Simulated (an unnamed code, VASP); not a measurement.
# AlRh (Al-Rh stack, (111) layers): VASP beside the unnamed code

Wanted: the spread between two codes on one cell, functional and k mesh. The cell is taken from a series of runs on this material, whose earlier steps may have relaxed, scaled, displaced or heated it; both programs get it as it stands. Other levels of theory on this material are compared in a session of their own.

Main program and level: unnamed code; plane waves, with VASP 6.6.1 beside it; PBEsol.

## (1) The starting structure

The cell holds 2 atoms: 1 Al and 1 Rh. Its edges and angles: a = 2.710 Å, b = 2.710 Å, c = 28.188 Å, α = 90.0°, β = 90.0°, γ = 120.0°. It derives from AlRh. Vacuum lies along c.

## (2) VASP: zone-centre phonons, PBEsol

Second derivatives magnify differences that forces hide, and they need a tight electronic threshold.

Lines of VASP's logs that name or quote its potential files are left out.

INCAR reads:

```
SYSTEM = AlRh
PREC = Accurate
ENCUT = 500
EDIFF = 1E-08
NELM = 120
ISMEAR = 1
SIGMA = 0.2
LREAL = .FALSE.
ALGO = Normal
GGA = PS
NBANDS = 15
LASPH = .TRUE.
LORBIT = 11
LWAVE = .FALSE.
LCHARG = .FALSE.
ISIF = 2
LDIPOL = .TRUE.
IDIPOL = 3
DIPOL = 0.5 0.5 0.234
LVHAR = .TRUE.
IBRION = 8
GGA_COMPAT = .FALSE.
NELMDL = -8
KPAR = 2
```

POSCAR reads:

```
AlRh
1.0
    2.7095700878     -0.0000029110      0.0000000000
   -1.3547825229      2.3465579848      0.0000000000
    0.0000000000      0.0000000000     28.1878614963
Al Rh
1 1
Direct
    0.0000000000      0.0000000000      0.1997398737
    0.3333333333      0.6666666667      0.2683314626
```

KPOINTS reads:

```
Automatic mesh
0
Gamma
6 6 1
0 0 0
```

PAW data sets: Al and Rh_pv (PBE family, release 64).

Command:

```sh
$ mpirun -np 2 vasp_std
```

Numbers of over 12 decimals in the logs are rounded to 6 here.

The log of the run:

```text
[banner, memory and clock lines left out]
running    2 mpi-ranks, on    1 nodes
 distrk:  each k-point on    1 cores,    2 groups
 distr:  one band on    1 cores,    1 groups

 POSCAR found type information on POSCAR AlRh
 POSCAR found :  2 types and       2 ions
|                                                                             |
|               ----> ADVICE to this user running VASP <----                  |
|                                                                             |
|     You enforced a specific xc type in the INCAR file but a different       |
|     [... a line on the potential file left out ...]
|     I HOPE YOU KNOW WHAT YOU ARE DOING!                                     |
|                                                                             |

 LDA part: xc-table for (Slater+PW92), standard interpolation
 POSCAR, INCAR and KPOINTS ok, starting setup
 FFT: planning ... GRIDC
 FFT: planning ... GRID_SOFT
 FFT: planning ... GRID
 WAVECAR not read
 entering main loop
       N       E                     dE             d eps       ncg     rms          rms(c)
DAV:   1     0.755001396294E+02    0.75500E+02   -0.94605E+03   282   0.867E+02
DAV:   2    -0.107170551258E+02   -0.86217E+02   -0.83407E+02   273   0.208E+02
DAV:   3    -0.126525109189E+02   -0.19355E+01   -0.19239E+01   287   0.337E+01
DAV:   4    -0.126830236047E+02   -0.30513E-01   -0.30511E-01   316   0.424E+00
DAV:   5    -0.126833606880E+02   -0.33708E-03   -0.33708E-03   304   0.343E-01
DAV:   6    -0.126833789778E+02   -0.18290E-04   -0.18289E-04   323   0.572E-02
DAV:   7    -0.126833799493E+02   -0.97152E-06   -0.97146E-06   311   0.842E-03
DAV:   8    -0.126833800328E+02   -0.83499E-07   -0.83480E-07   286   0.194E-03    0.100E+01
DAV:   9    -0.125095152662E+02    0.17386E+00   -0.88169E+00   252   0.224E+01    0.474E+00
DAV:  10    -0.123172313250E+02    0.19228E+00   -0.88419E+00   252   0.173E+01    0.506E+00
DAV:  11    -0.116004776533E+02    0.71675E+00   -0.16325E+00   252   0.107E+01    0.115E+00
DAV:  12    -0.115942140566E+02    0.62636E-02   -0.55378E-02   239   0.163E+00    0.792E-01
DAV:  13    -0.115819013377E+02    0.12313E-01   -0.12956E-02   245   0.113E+00    0.400E-01
DAV:  14    -0.115782727521E+02    0.36286E-02   -0.26340E-03   253   0.476E-01    0.115E-01
[...]
DAV:  24    -0.115790043922E+02   -0.34610E-04   -0.26123E-06   224   0.684E-03    0.279E-03
DAV:  25    -0.115790113302E+02   -0.69381E-05   -0.26969E-07   259   0.258E-03    0.890E-04
DAV:  26    -0.115790154403E+02   -0.41100E-05   -0.10469E-07   238   0.180E-03    0.419E-04
DAV:  27    -0.115790166926E+02   -0.12523E-05   -0.18391E-08   234   0.473E-04    0.347E-04
DAV:  28    -0.115790169361E+02   -0.24344E-06   -0.15916E-09   182   0.317E-04    0.116E-04
DAV:  29    -0.115790170721E+02   -0.13600E-06   -0.16384E-09   161   0.277E-04    0.785E-05
DAV:  30    -0.115790170860E+02   -0.13950E-07    0.55758E-11   203   0.109E-04    0.196E-05
DAV:  31    -0.115790170923E+02   -0.63228E-08    0.23519E-10   147   0.421E-05
   1 F= -.11579017E+02 E0= -.11570500E+02  d E =-.255526E-01
 Linear response reoptimize wavefunctions to high precision
DAV:   1    -0.115790170949E+02   -0.26066E-08    0.26170E-10   154   0.277E-05
DAV:   2    -0.115790170949E+02    0.70941E-10    0.28010E-10   189   0.148E-05
 Linear response DOF=           4
 Linear response progress:
  Degree of freedom:   1/  4
       N       E                     dE             d eps       ncg     rms          rms(c)
RMM:   1    -0.320246493732E-02   -0.32025E-02   -0.24861E-03  1235   0.429E-01
RMM:   2    -0.309425324992E-02    0.10821E-03   -0.12373E-04   887   0.747E-02    0.397E-02
RMM:   3    -0.305703046553E-02    0.37223E-04   -0.12578E-05   911   0.249E-02    0.237E-02
RMM:   4    -0.304859358918E-02    0.84369E-05   -0.54911E-06  1001   0.190E-02    0.297E-03
RMM:   5    -0.304935963857E-02   -0.76605E-06   -0.44867E-07   980   0.441E-03    0.922E-04
RMM:   6    -0.304921741419E-02    0.14222E-06    0.12048E-08  1040   0.172E-03    0.909E-04
RMM:   7    -0.304894388665E-02    0.27353E-06   -0.39009E-08  1000   0.962E-04    0.443E-04
RMM:   8    -0.304856857401E-02    0.37531E-06    0.63117E-09  1001   0.505E-04    0.730E-05
RMM:   9    -0.304861594454E-02   -0.47371E-07   -0.91611E-09  1048   0.157E-04    0.372E-05
RMM:  10    -0.304859976088E-02    0.16184E-07    0.12882E-09  1061   0.577E-05    0.158E-05
RMM:  11    -0.304859884237E-02    0.91851E-09    0.75722E-10  1092   0.223E-05    0.354E-06
 first order change of Fermi-energy   0.49125E-05
 force on displaced ion       1 direction 1 :  -1.672   0.000  -0.000
 Linear response progress:
  Degree of freedom:   2/  4
       N       E                     dE             d eps       ncg     rms          rms(c)
RMM:   1    -0.225044324936E-01   -0.22504E-01    0.22621E-02   401   0.209E+00
RMM:   2    -0.228607538059E-01   -0.35632E-03   -0.15384E-03   363   0.222E-01    0.217E-01
RMM:   3    -0.245853366769E-01   -0.17246E-02   -0.17507E-02   366   0.605E-01    0.756E-01
RMM:   4    -0.198205182420E-01    0.47648E-02   -0.36770E-03   347   0.420E-01    0.142E-01
RMM:   5    -0.199129394006E-01   -0.92421E-04   -0.62045E-04   370   0.121E-01    0.363E-02
RMM:   6    -0.199560723476E-01   -0.43133E-04   -0.36273E-05   368   0.422E-02    0.951E-03
RMM:   7    -0.199979583856E-01   -0.41886E-04   -0.67813E-06   376   0.146E-02    0.326E-03
RMM:   8    -0.200246654524E-01   -0.26707E-04   -0.79630E-07   355   0.479E-03    0.236E-03
RMM:   9    -0.200642384054E-01   -0.39573E-04   -0.16453E-06   366   0.468E-03    0.116E-03
RMM:  10    -0.200722639363E-01   -0.80255E-05   -0.54108E-07   378   0.216E-03    0.523E-04
RMM:  11    -0.200822858959E-01   -0.10022E-04   -0.84338E-07   395   0.197E-03    0.295E-04
RMM:  12    -0.200822900474E-01   -0.41515E-08   -0.36956E-07   387   0.122E-03    0.180E-04
RMM:  13    -0.200820755475E-01    0.21450E-06   -0.15256E-07   397   0.689E-04    0.109E-04
RMM:  14    -0.200812606076E-01    0.81494E-06   -0.31950E-08   383   0.366E-04    0.775E-05
RMM:  15    -0.200804901271E-01    0.77048E-06   -0.11077E-08   379   0.251E-04    0.262E-05
RMM:  16    -0.200802695110E-01    0.22062E-06   -0.13079E-09   373   0.972E-05    0.122E-05
RMM:  17    -0.200802149231E-01    0.54588E-07   -0.84069E-11   390   0.512E-05    0.804E-06
RMM:  18    -0.200803189029E-01   -0.10398E-06    0.19028E-09   375   0.259E-05    0.841E-06
RMM:  19    -0.200804647834E-01   -0.14588E-06    0.14853E-09   366   0.139E-05    0.829E-06
RMM:  20    -0.200807019036E-01   -0.23712E-06    0.16673E-09   377   0.121E-05    0.414E-06
RMM:  21    -0.200808173323E-01   -0.11543E-06    0.15348E-09   342   0.688E-06    0.183E-06
RMM:  22    -0.200808617105E-01   -0.44378E-07    0.98229E-10   335   0.420E-06    0.339E-07
RMM:  23    -0.200808660336E-01   -0.43231E-08    0.60858E-10   254   0.200E-06    0.182E-07
 first order change of Fermi-energy   0.66267E+00
 force on displaced ion       1 direction 3 :  -0.000   0.000   3.156
 Linear response progress:
  Degree of freedom:   3/  4
       N       E                     dE             d eps       ncg     rms          rms(c)
RMM:   1    -0.356966750392E+00   -0.35697E+00    0.24217E+01   610   0.827E+01
RMM:   2    -0.486852667449E+00   -0.12989E+00   -0.15228E-01   921   0.350E+00    0.123E-01
RMM:   3    -0.486926514975E+00   -0.73848E-04   -0.31988E-03  1074   0.439E-01    0.683E-02
RMM:   4    -0.485849843561E+00    0.10767E-02   -0.51936E-04  1114   0.170E-01    0.172E-02
RMM:   5    -0.485750789895E+00    0.99054E-04   -0.55658E-05  1198   0.455E-02    0.904E-03
RMM:   6    -0.485751975393E+00   -0.11855E-05   -0.57758E-05  1155   0.219E-02    0.297E-03
RMM:   7    -0.485757914675E+00   -0.59393E-05   -0.49436E-05  1142   0.917E-03    0.319E-03
RMM:   8    -0.485770030456E+00   -0.12116E-04   -0.25222E-05  1133   0.521E-03    0.836E-04
RMM:   9    -0.485776276444E+00   -0.62460E-05   -0.82918E-06  1255   0.268E-03    0.173E-04
RMM:  10    -0.485773372195E+00    0.29042E-05   -0.44509E-06  1225   0.158E-03    0.106E-04
RMM:  11    -0.485772992183E+00    0.38001E-06   -0.26717E-06  1366   0.917E-04    0.812E-05
RMM:  12    -0.485773304341E+00   -0.31216E-06   -0.17308E-06  1175   0.625E-04    0.333E-05
RMM:  13    -0.485773111886E+00    0.19245E-06   -0.42478E-07  1161   0.414E-04    0.412E-05
RMM:  14    -0.485773116164E+00   -0.42777E-08   -0.74045E-08  1341   0.271E-04    0.470E-05
 first order change of Fermi-energy   0.41616E-03
 force on displaced ion       2 direction 1 :  -1.680  -0.000  -0.001
 Linear response progress:
  Degree of freedom:   4/  4
       N       E                     dE             d eps       ncg     rms          rms(c)
RMM:   1    -0.505015861974E+00   -0.50502E+00    0.26656E+01   262   0.826E+01
RMM:   2    -0.683367448447E+00   -0.17835E+00   -0.15320E-01   373   0.336E+00    0.192E+00
RMM:   3    -0.108562901864E+01   -0.40226E+00   -0.77294E-01   410   0.486E+00    0.585E+00
RMM:   4    -0.615614391024E+00    0.47001E+00   -0.35652E-01   378   0.408E+00    0.522E-01
RMM:   5    -0.613783240854E+00    0.18312E-02   -0.36989E-02   399   0.925E-01    0.114E-01
RMM:   6    -0.614364250515E+00   -0.58101E-03   -0.14173E-03   376   0.268E-01    0.626E-02
RMM:   7    -0.614796777482E+00   -0.43253E-03   -0.33832E-04   384   0.117E-01    0.229E-02
RMM:   8    -0.615275552306E+00   -0.47877E-03   -0.74717E-05   392   0.464E-02    0.156E-02
RMM:   9    -0.615474026992E+00   -0.19847E-03   -0.23570E-05   382   0.194E-02    0.642E-03
RMM:  10    -0.615714344538E+00   -0.24032E-03   -0.18003E-05   381   0.183E-02    0.446E-03
RMM:  11    -0.615807391105E+00   -0.93047E-04   -0.13139E-05   403   0.108E-02    0.225E-03
RMM:  12    -0.615836885389E+00   -0.29494E-04   -0.40115E-06   411   0.555E-03    0.117E-03
RMM:  13    -0.615813903860E+00    0.22982E-04   -0.30546E-06   391   0.450E-03    0.955E-04
RMM:  14    -0.615800767324E+00    0.13137E-04   -0.22130E-07   406   0.150E-03    0.290E-04
[...]
RMM:  19    -0.615774734631E+00    0.39508E-06    0.77938E-08   409   0.934E-05    0.109E-05
RMM:  20    -0.615775254903E+00   -0.52027E-06    0.49657E-08   394   0.409E-05    0.842E-06
RMM:  21    -0.615776012317E+00   -0.75741E-06    0.10274E-08   395   0.353E-05    0.149E-05
RMM:  22    -0.615776993777E+00   -0.98146E-06    0.42156E-09   395   0.253E-05    0.871E-06
RMM:  23    -0.615777373673E+00   -0.37990E-06    0.64423E-09   412   0.192E-05    0.184E-06
RMM:  24    -0.615777553082E+00   -0.17941E-06    0.17895E-09   391   0.154E-05    0.414E-07
RMM:  25    -0.615777571927E+00   -0.18845E-07    0.12243E-09   373   0.123E-05    0.605E-07
RMM:  26    -0.615777576630E+00   -0.47024E-08   -0.90245E-10   300   0.114E-05    0.325E-07
 first order change of Fermi-energy  -0.24216E+00
 force on displaced ion       2 direction 3 :   0.000   0.000 -58.122
 Linear response finished
```

From OUTCAR (step 2):

```text
ion  position               nearest neighbor table
   1  0.000  0.000  0.200-   2 2.49   2 2.49   2 2.49
   2  0.333  0.667  0.268-   1 2.49   1 2.49   1 2.49

  LATTYP: Found a hexagonal cell.
 ALAT       =     2.7095700878
 C/A-ratio  =    10.4030752418

 Subroutine GETGRP returns: Found  6 space group operations
 (whereof  6 operations were pure point group operations)

The static configuration has the point symmetry C_3v.

 Found      7 irreducible k-points:

   k-points           NKPTS =      7   k-points in BZ     NKDIM =      7   number of bands    NBANDS=     15

   dimension x,y,z NGX =    20 NGY =   20 NGZ =  210
   dimension x,y,z NGXF=    40 NGYF=   40 NGZF=  420

   ENCUT  =  500.0 eV  36.75 Ry    6.06 a.u.   4.94  4.94 51.39*2*pi/ulx,y,z

   NELECT =      18.0000    total number of electrons

 k-points in reciprocal lattice and weights: Automatic mesh
   0.00000000  0.00000000  0.00000000       0.028
   0.16666667  0.00000000  0.00000000       0.167
   0.33333333  0.00000000  0.00000000       0.167
   0.50000000  0.00000000  0.00000000       0.083
   0.16666667  0.16666667  0.00000000       0.167
   0.33333333  0.16666667  0.00000000       0.333
   0.33333333  0.33333333  0.00000000       0.056

 dipolmoment           0.000000      0.000000      0.010070 electrons x Angstroem

 average (electrostatic) potential at core
       1 -82.2976       2 -84.3114

  Total        0.1877819      0.1877819      0.3031219      0.0000000      0.0000000     -0.0000000
  in kB        1.6786907      1.6786907      2.7097822      0.0000000      0.0000000     -0.0000000
  external PRESSURE =       2.0223879 kB  Pullay stress =       0.0000000 kB

  energy-cutoff  :      500.00
  volume of cell :      179.22
      direct lattice vectors                 reciprocal lattice vectors
     2.709570088 -0.000002911  0.000000000     0.369062467  0.213077786  0.000000000
    -1.354782523  2.346557985  0.000000000     0.000000458  0.426156365  0.000000000
     0.000000000  0.000000000 28.187861496     0.000000000  0.000000000  0.035476263

 POSITION                                       TOTAL-FORCE (eV/Angst)
 -----------------------------------------------------------------------------------
      0.00000      0.00000      5.63024         0.000000      0.000000     -0.160509
      0.00000      1.56437      7.56369        -0.000000      0.000000      0.160509
 -----------------------------------------------------------------------------------
    total drift:                                0.000000     -0.000000     -0.000115

 Eigenvectors and eigenvalues of the dynamical matrix
 ----------------------------------------------------

   1 f  =   14.387802 THz    90.401229 2PiTHz  479.925430 cm-1    59.503143 meV
             X         Y         Z           dx          dy          dz
      0.000000  0.000000  5.630240     0.000000    0.000000   -0.475874
      0.000002  1.564371  7.563690    -0.000000    0.000000    0.879514

   2 f  =    4.374605 THz    27.486453 2PiTHz  145.921110 cm-1    18.091904 meV
             X         Y         Z           dx          dy          dz
      0.000000  0.000000  5.630240    -0.889661   -0.000318   -0.000000
      0.000002  1.564371  7.563690     0.456622    0.000163    0.000000

   3 f  =    4.374605 THz    27.486453 2PiTHz  145.921110 cm-1    18.091904 meV
             X         Y         Z           dx          dy          dz
      0.000000  0.000000  5.630240     0.000318   -0.889661    0.000000
      0.000002  1.564371  7.563690    -0.000163    0.456622    0.000000

   4 f/i=    0.004186 THz     0.026301 2PiTHz    0.139626 cm-1     0.017311 meV
             X         Y         Z           dx          dy          dz
      0.000000  0.000000  5.630240    -0.074667    0.450476    0.000000
      0.000002  1.564371  7.563690    -0.145478    0.877686    0.000000

   5 f/i=    0.004186 THz     0.026301 2PiTHz    0.139626 cm-1     0.017311 meV
             X         Y         Z           dx          dy          dz
      0.000000  0.000000  5.630240     0.450476    0.074667   -0.000000
      0.000002  1.564371  7.563690     0.877686    0.145478    0.000000

   6 f/i=    9.877095 THz    62.059618 2PiTHz  329.464425 cm-1    40.848364 meV
             X         Y         Z           dx          dy          dz
      0.000000  0.000000  5.630240     0.000000    0.000000   -0.879514
      0.000002  1.564371  7.563690    -0.000000    0.000000   -0.475874

 ELASTIC MODULI CONTR FROM IONIC RELAXATION (kBar)
 Direction    XX          YY          ZZ          XY          YZ          ZX
 --------------------------------------------------------------------------------
 XX       -2936.5361  -2927.2853  -3121.6918     -0.0000     11.8790      0.0000
 YY       -2927.2853  -2936.5361  -3121.6918     -0.0000    -11.8790     -0.0000
 ZZ       -3121.6918  -3121.6918  -3323.7572     -0.0000     -0.0000      0.0000
 XY          -0.0000     -0.0000     -0.0000     -4.6254     -0.0000     13.9392
 YZ          11.8790    -11.8790     -0.0000     -0.0000    -30.5077     -0.0000
 ZX           0.0000     -0.0000      0.0000     13.9392     -0.0000    -42.0073
 --------------------------------------------------------------------------------

 vacuum level on the upper side and lower side of the slab         2.542         2.256
```

Energies printed during the response cycles are not total energies of the cell.

## A fault in the set-up: the dipole correction in a response run

The input of VASP's phonon run in step 2 combines linear response (IBRION = 8) with the dipole correction (LDIPOL). VASP doesn't warn of that, but in this version the combination can spoil the modes that move atoms along the normal. The modes show it: a free slab can be moved in any direction at no cost, so three of them must be zero, yet only two lie within 10 cm⁻¹ of zero.

The rerun leaves the dipole correction out. Changes to INCAR:

```diff
-LDIPOL = .TRUE.
-IDIPOL = 3
-DIPOL = 0.5 0.5 0.234
-LVHAR = .TRUE.
```

The runs side by side:

| run | LDIPOL |
| --- | --- |
| first run | on |
| rerun | off |
| finite displacements | on |

The modes in cm⁻¹, with imaginary ones negative and each column sorted, so that a row need not be the same vibration throughout:

| no. | first run | rerun | finite displacements |
| --- | --- | --- | --- |
| 1 | -329.5 | -0.1 | -0.1 |
| 2 | -0.1 | -0.1 | -0.1 |
| 3 | -0.1 | 0.0 | 0.0 |
| 4 | 145.9 | 145.9 | 145.9 |
| 5 | 145.9 | 145.9 | 145.9 |
| 6 | 479.9 | 299.6 | 299.6 |

Finite displacements (IBRION = 6) are an independent check, and do work with the dipole correction. Row by row, the rerun and that check differ by at most 0.1 cm⁻¹. The first run was on 2 MPI ranks of AMD EPYC 9R45 (Zen 5), shared host. The new runs used another build of VASP 6.6.1, on 2 MPI ranks of AMD EPYC (Zen 3) in a virtual machine, shared host.

Row by row, the first run and the rerun differ most at no. 1 (-329.5 against -0.1 cm⁻¹) and no. 6 (479.9 against 299.6 cm⁻¹). These values supersede the first ones. Other numbers and conclusions above still rest on the first settings, and may be off too.

(Part 1 of 2 ends here.)

[Lines on the potential files, build, host, timing and source positions are cut from VASP's logs without a mark.]

[Logs are printed without paths, hosts, clocks, repeated set-up lines and the standing remarks that a program may print on its own settings, such as how far it seeks lower states.]

[Hosts, paths, dates, database ids (printed as entryN), source tags and the programs' standing remarks are cut or masked in the printed files.]

[VASP runs that did not converge can be left out without a line of their own.]
